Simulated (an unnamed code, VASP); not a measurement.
# GaGeTe in two plane-wave programs, part 2 of 2

Wanted: the spread between two codes on one cell, functional and k mesh. The structure shown is the end of the unnamed-code relaxation below.

VASP 6.6.1 and the unnamed code.

So far: Starting point; the unnamed code: relaxation, r2SCAN with D3(BJ).

**3. VASP: single point, r2SCAN with D3(BJ)**

Level of this step: r2SCAN with D3(BJ); plane waves and PAW (Te, Ga_d, Ge_d) (VASP).

The same cell, functional, mesh and smearing now go to VASP, with its own data sets.

Lines of VASP's logs that name or quote its potential files are left out.

INCAR reads:

```
SYSTEM = GaGeTe
PREC = Accurate
ENCUT = 550
EDIFF = 1E-06
NELM = 200
ISMEAR = -1
SIGMA = 0.02
LREAL = .FALSE.
ALGO = All
METAGGA = R2SCAN
IVDW = 12
VDW_S6 = 1
VDW_S8 = 0.78981345
VDW_A1 = 0.49484001
VDW_A2 = 5.73083694
LASPH = .TRUE.
NBANDS = 40
LORBIT = 11
LWAVE = .FALSE.
LCHARG = .FALSE.
ISIF = 2
GGA_COMPAT = .FALSE.
EFERMI = MIDGAP
LMIXTAU = .TRUE.
KPAR = 2
ISEARCH = 1
```

POSCAR reads:

```
GaGeTe
1.0
    4.0529031654     -0.0000000003      0.0000000000
   -2.0264515824      3.5099171004      0.0000000000
    0.0000000000      0.0000000000     23.1850484881
Te Ga Ge
2 2 2
Direct
    0.6666666667      0.3333333333      0.6759146093
    0.6666666667      0.3333333333      0.3240853907
    0.3333333333      0.6666666667      0.6217254049
    0.0000000000      0.0000000000      0.3782745951
    0.3333333333      0.6666666667      0.5171367503
    0.0000000000      0.0000000000      0.4828632497
```

KPOINTS reads:

```
Automatic mesh
0
Gamma
6 6 1
0 0 0
```

Potentials, in the order of the species: Te, Ga_d and Ge_d (PBE family, release 64).

Run with:

```
$ mpirun -np 2 vasp_std
```

Numbers of over 12 decimals in the logs are rounded to 6 here.

Output:

```text
[banner, memory and clock lines left out]
running    2 mpi-ranks, on    1 nodes
 distrk:  each k-point on    1 cores,    2 groups
 distr:  one band on    1 cores,    1 groups

 POSCAR found type information on POSCAR TeGaGe
 POSCAR found :  3 types and       6 ions
|                                                                             |
|               ----> ADVICE to this user running VASP <----                  |
|                                                                             |
|     You enforced a specific xc type in the INCAR file but a different       |
|     [... a line on the potential file left out ...]
|     I HOPE YOU KNOW WHAT YOU ARE DOING!                                     |
|                                                                             |

 LDA part: xc-table for (None), standard interpolation
 POSCAR, INCAR and KPOINTS ok, starting setup
 FFT: planning ... GRIDC
 FFT: planning ... GRID_SOFT
 FFT: planning ... GRID
 WAVECAR not read
 entering main loop
       N       E                     dE             d eps       ncg     rms           ort
DAV:   1     0.515896093130E+03    0.51590E+03   -0.32554E+04   280   0.251E+03
DAV:   2    -0.179437752135E+02   -0.53384E+03   -0.51946E+03   280   0.644E+02
DAV:   3    -0.104644833917E+03   -0.86701E+02   -0.84522E+02   280   0.186E+02
DAV:   4    -0.109991036470E+03   -0.53462E+01   -0.53325E+01   280   0.524E+01
DAV:   5    -0.110228597386E+03   -0.23756E+00   -0.23748E+00   280   0.109E+01
SDA:   6    -0.102355403315E+03    0.78732E+01   -0.23748E+00   280   0.547E+01   0.000E+00
 gam= 0.000 g(H,U,f)=  0.287E+01 0.260E+01 0.140E-05 ort(H,U,f) = 0.000E+00 0.000E+00 0.000E+00
 gam= 0.000 trial= 0.400  step=  0.2539 mean=  0.4000
CGA:   7    -0.103041181473E+03   -0.68578E+00   -0.69417E+00   280   0.328E+00  -0.248E-03
 gam= 0.060 g(H,U,f)=  0.285E+00 0.432E-01 0.389E-11 ort(H,U,f) =-0.196E+00 0.196E+00 0.232E-10
 gam= 0.060 trial= 0.385  step=  0.5256 mean=  0.3854
CGA:   8    -0.103127241453E+03   -0.86060E-01   -0.86120E-01   280   0.685E-01  -0.110E-02
 gam= 0.209 g(H,U,f)=  0.624E-01 0.611E-02 0.279E-12 ort(H,U,f) =-0.124E-01 0.113E-01 0.676E-12
 gam= 0.209 trial= 0.399  step=  0.4739 mean=  0.3994
CGA:   9    -0.103143487130E+03   -0.16246E-01   -0.16188E-01   280   0.233E-01   0.154E-02
 gam= 0.340 g(H,U,f)=  0.193E-01 0.397E-02 0.400E-13 ort(H,U,f) =-0.403E-02 0.558E-02 0.759E-13
 gam= 0.340 trial= 0.407  step=  0.4635 mean=  0.4069
CGA:  10    -0.103149004236E+03   -0.55171E-02   -0.55242E-02   280   0.602E-02  -0.271E-03
 gam= 0.258 g(H,U,f)=  0.500E-02 0.103E-02 0.370E-14 ort(H,U,f) =-0.199E-02 0.172E-02 0.138E-13
 gam= 0.258 trial= 0.413  step=  0.5829 mean=  0.4125
CGA:  11    -0.103150722375E+03   -0.17181E-02   -0.17355E-02   280   0.233E-02  -0.206E-03
 gam= 0.387 g(H,U,f)=  0.209E-02 0.234E-03 0.130E-14 ort(H,U,f) =-0.943E-03 0.738E-03 0.419E-14
 gam= 0.387 trial= 0.430  step=  0.4686 mean=  0.4296
CGA:  12    -0.103151252419E+03   -0.53004E-03   -0.52698E-03   280   0.636E-03   0.157E-03
 gam= 0.273 g(H,U,f)=  0.570E-03 0.653E-04 0.276E-15 ort(H,U,f) =-0.620E-04 0.219E-03 0.138E-14
 gam= 0.273 trial= 0.433  step=  0.5507 mean=  0.4335
CGA:  13    -0.103151440569E+03   -0.18815E-03   -0.18682E-03   280   0.192E-03   0.226E-04
 gam= 0.302 g(H,U,f)=  0.167E-03 0.246E-04 0.147E-16 ort(H,U,f) =-0.235E-04 0.461E-04 0.164E-15
 gam= 0.302 trial= 0.445  step=  0.5758 mean=  0.4452
CGA:  14    -0.103151497241E+03   -0.56671E-04   -0.57219E-04   280   0.726E-04  -0.837E-05
 gam= 0.378 g(H,U,f)=  0.631E-04 0.946E-05 0.349E-17 ort(H,U,f) = 0.126E-05-0.963E-05 0.344E-16
 gam= 0.378 trial= 0.458  step=  0.4691 mean=  0.4582
CGA:  15    -0.103151513532E+03   -0.16291E-04   -0.16273E-04   280   0.193E-04   0.336E-05
 gam= 0.266 g(H,U,f)=  0.184E-04 0.899E-06 0.427E-17 ort(H,U,f) = 0.509E-05-0.173E-05-0.192E-16
 gam= 0.266 trial= 0.459  step=  0.4360 mean=  0.4593
  final corrected         step=  0.4553 harm=  0.6262 4th-ord=  0.4553
  steps along line     -0.45933E-04   0.45933E-04   0.45933E+00   0.43600E+00   0.43609E+00
  energies along line   0.92839E-09  -0.92839E-09  -0.43942E-05  -0.43352E-05  -0.43357E-05
 trl  16    -0.103151517867E+03   -0.43355E-05   -0.43971E-05   280   0.202E-04   0.614E-05
SDA:  17    -0.103151517917E+03   -0.43853E-05   -0.43971E-05   280   0.556E-05   0.552E-05
 gam= 0.000 g(H,U,f)=  0.518E-05 0.378E-06 0.350E-17 ort(H,U,f) = 0.552E-05-0.227E-08-0.793E-18
 gam= 0.000 trial= 0.457  step=  0.7094 mean=  0.4570
CGA:  18    -0.103151519908E+03   -0.19914E-05   -0.19730E-05   280   0.374E-05   0.146E-06
 gam= 0.673 g(H,U,f)=  0.314E-05 0.603E-06 0.450E-18 ort(H,U,f) = 0.233E-06-0.872E-07 0.128E-17
 gam= 0.673 trial= 0.482  step=  0.7261 mean=  0.4822
CGA:  19    -0.103151521248E+03   -0.13397E-05   -0.13951E-05   280   0.224E-05  -0.450E-06
 gam= 0.599 g(H,U,f)=  0.182E-05 0.419E-06 0.531E-18 ort(H,U,f) =-0.201E-06-0.249E-06 0.146E-17
 gam= 0.599 trial= 0.507  step=  0.4055 mean=  0.5066
CGA:  20    -0.103151521629E+03   -0.38048E-06   -0.39979E-06   280   0.563E-06   0.376E-06
 gam= 0.251 g(H,U,f)=  0.546E-06 0.165E-07 0.308E-21 ort(H,U,f) = 0.347E-06 0.294E-07 0.302E-20
 gam= 0.251 trial= 0.497  step=  0.2849 mean=  0.4965
 final diagonalization occupied
   1 F= -.10384106E+03 E0= -.10384106E+03  d E =-.824010E-14
```

OUTCAR, selected parts (step 3):

```text
ion  position               nearest neighbor table
   1  0.667  0.333  0.676-   3 2.66   3 2.66   3 2.66
   2  0.667  0.333  0.324-   4 2.66   4 2.66   4 2.66
   3  0.333  0.667  0.622-   5 2.42   1 2.66   1 2.66   1 2.66
   4  0.000  0.000  0.378-   6 2.42   2 2.66   2 2.66   2 2.66
   5  0.333  0.667  0.517-   3 2.42   6 2.47   6 2.47   6 2.47
   6  0.000  0.000  0.483-   4 2.42   5 2.47   5 2.47   5 2.47

  LATTYP: Found a hexagonal cell.
 ALAT       =     4.0529031654
 C/A-ratio  =     5.7206026253

 Subroutine GETGRP returns: Found 12 space group operations
 (whereof  6 operations were pure point group operations)

The static configuration has the point symmetry C_3v.
 The point group associated with its full space group is D_3d.

 Found      7 irreducible k-points:

   k-points           NKPTS =      7   k-points in BZ     NKDIM =      7   number of bands    NBANDS=     40

   dimension x,y,z NGX =    32 NGY =   32 NGZ =  180
   dimension x,y,z NGXF=    64 NGYF=   64 NGZF=  360

   ENCUT  =  550.0 eV  40.42 Ry    6.36 a.u.   7.75  7.75 44.33*2*pi/ulx,y,z

   NELECT =      66.0000    total number of electrons

 k-points in reciprocal lattice and weights: Automatic mesh
   0.00000000  0.00000000  0.00000000       0.028
   0.16666667  0.00000000  0.00000000       0.167
   0.33333333  0.00000000  0.00000000       0.167
   0.50000000  0.00000000  0.00000000       0.083
   0.16666667  0.16666667  0.00000000       0.167
   0.33333333  0.16666667  0.00000000       0.333
   0.33333333  0.33333333  0.00000000       0.056

 average (electrostatic) potential at core
       1 -99.4870       2 -99.4870       3 -75.5112       4 -75.5114       5 -84.0856
       6 -84.0855

 E-fermi :  -0.0087

 k-point     1 :       0.0000    0.0000    0.0000
  band No.  band energies     occupation
    ...
     29      -1.2360      2.00000
     30      -1.2360      2.00000
     31      -0.6806      2.00000
     32      -0.6806      2.00000
     33      -0.5904      2.00000
     34       0.6800      0.00000
     35       1.3709      0.00000
     36       1.9724      0.00000
     37       2.8750      0.00000
     38       2.8724      0.00000
    ...

 k-point     2 :       0.1667    0.0000    0.0000
  band No.  band energies     occupation
    ...
     29      -2.0902      2.00000
     30      -1.8603      2.00000
     31      -1.6856      2.00000
     32      -1.1105      2.00000
     33      -0.6908      2.00000
     34       1.7376      0.00000
     35       2.0953      0.00000
     36       2.4735      0.00000
     37       3.1630      0.00000
     38       3.4612      0.00000
    ...

 k-point     3 :       0.3333    0.0000    0.0000
  band No.  band energies     occupation
    ...
     29      -2.5949      2.00000
     30      -2.4041      2.00000
     31      -2.3609      2.00000
     32      -1.7756      2.00000
     33      -1.3959      2.00000
     34       1.1411      0.00000
     35       1.6016      0.00000
     36       2.0516      0.00000
     37       2.4865      0.00000
     38       3.8776      0.00000
    ...

 Edisp (eV)   -0.68954

  Total       0.05593     0.05593     0.07304     0.00000     0.00000    -0.00000
  in kB       0.27169     0.27169     0.35482     0.00000     0.00000    -0.00000
  external pressure =        0.30 kB  Pullay stress =        0.00 kB

  energy-cutoff  :      550.00
  volume of cell :      329.82
      direct lattice vectors                 reciprocal lattice vectors
     4.052903165 -0.000000000  0.000000000     0.246736712  0.142453507  0.000000000
    -2.026451582  3.509917100  0.000000000     0.000000000  0.284907014  0.000000000
     0.000000000  0.000000000 23.185048488     0.000000000  0.000000000  0.043131245

 POSITION                                       TOTAL-FORCE (eV/Angst)
 -----------------------------------------------------------------------------------
      2.02645      1.16997     15.67111        -0.000000      0.000000      0.018691
      2.02645      1.16997      7.51394         0.000000     -0.000000     -0.018691
     -0.00000      2.33994     14.41473        -0.000000      0.000000     -0.019819
      0.00000      0.00000      8.77031        -0.000000     -0.000000      0.019819
     -0.00000      2.33994     11.98984         0.000000      0.000000     -0.001423
      0.00000      0.00000     11.19521         0.000000     -0.000000      0.001423
 -----------------------------------------------------------------------------------
    total drift:                                0.000001     -0.000001      0.000286

  FREE ENERGIE OF THE ION-ELECTRON SYSTEM (eV)
  ---------------------------------------------------
  free  energy   TOTEN  =      -103.8410575774 eV

  energy  without entropy=     -103.8410575774  energy(sigma->0) =     -103.84105758

 total charge
# of ion       s       p       d       tot
------------------------------------------
    1        1.378   2.060   0.029   3.467
    2        1.378   2.060   0.029   3.467
    3        0.882   0.740   9.982  11.604
    4        0.882   0.740   9.982  11.604
    5        1.099   1.286  10.015  12.400
    6        1.099   1.286  10.015  12.400
--------------------------------------------------
tot          6.717   8.171  40.053  54.941

[... 3 further parts left out ...]
```

**4. Side by side**

Known differences besides the potentials themselves: VASP keeps PBE cores, the unnamed code makes them for the functional; the data sets hold 86 valence electrons in the unnamed code (on its default PAW (the set named soft_2) files) and 66 in VASP; the cutoff is 500 eV in the unnamed code and 550 eV in VASP; the unnamed code's pressure holds a Pulay correction, VASP's none. Total energies have different zeros and are not compared.

Compared:

```
              quantity  unnamed  VASP  difference
        pressure (GPa)   -0.01   0.03       -0.04
gap on the k mesh (eV)   1.291  1.270      +0.020
```

At this near-relaxed geometry the largest component of a force difference is 20 meV/Å. A gap on the mesh is an upper bound, since the band edges may lie between its points. With vacuum in the cell, a pressure given here is an average over mostly empty space and none of the material.

**5. Summary of results**

| Quantity | Value |
| --- | --- |
| difference in gap on the k mesh (single point, r2SCAN with D3(BJ)) | 0.020 eV |
| r.m.s. force difference (single point, r2SCAN with D3(BJ)) | 9.5 meV/Å |

In words: The r.m.s. force difference is 9.5 meV/Å (single point, r2SCAN with D3(BJ)), within the 12 meV/Å picked in this series as the mark of a large difference. The data sets hold unlike numbers of valence electrons (86 in the unnamed code and 66 in VASP), so part of the differences comes from the potentials. VASP runs on this material, other cells of it included, that failed, at least at their first try: single point, r2SCAN (not converged). How closely two codes agree says nothing of how well the functional describes the real material.

[Lines on the potential files, build, host, timing and source positions are cut from VASP's logs without a mark.]

[Logs are printed without paths, hosts, clocks, repeated set-up lines and the standing remarks that a program may print on its own settings, such as how far it seeks lower states.]

[Hosts, paths, dates, database ids (printed as entryN), source tags and the programs' standing remarks are cut or masked in the printed files.]
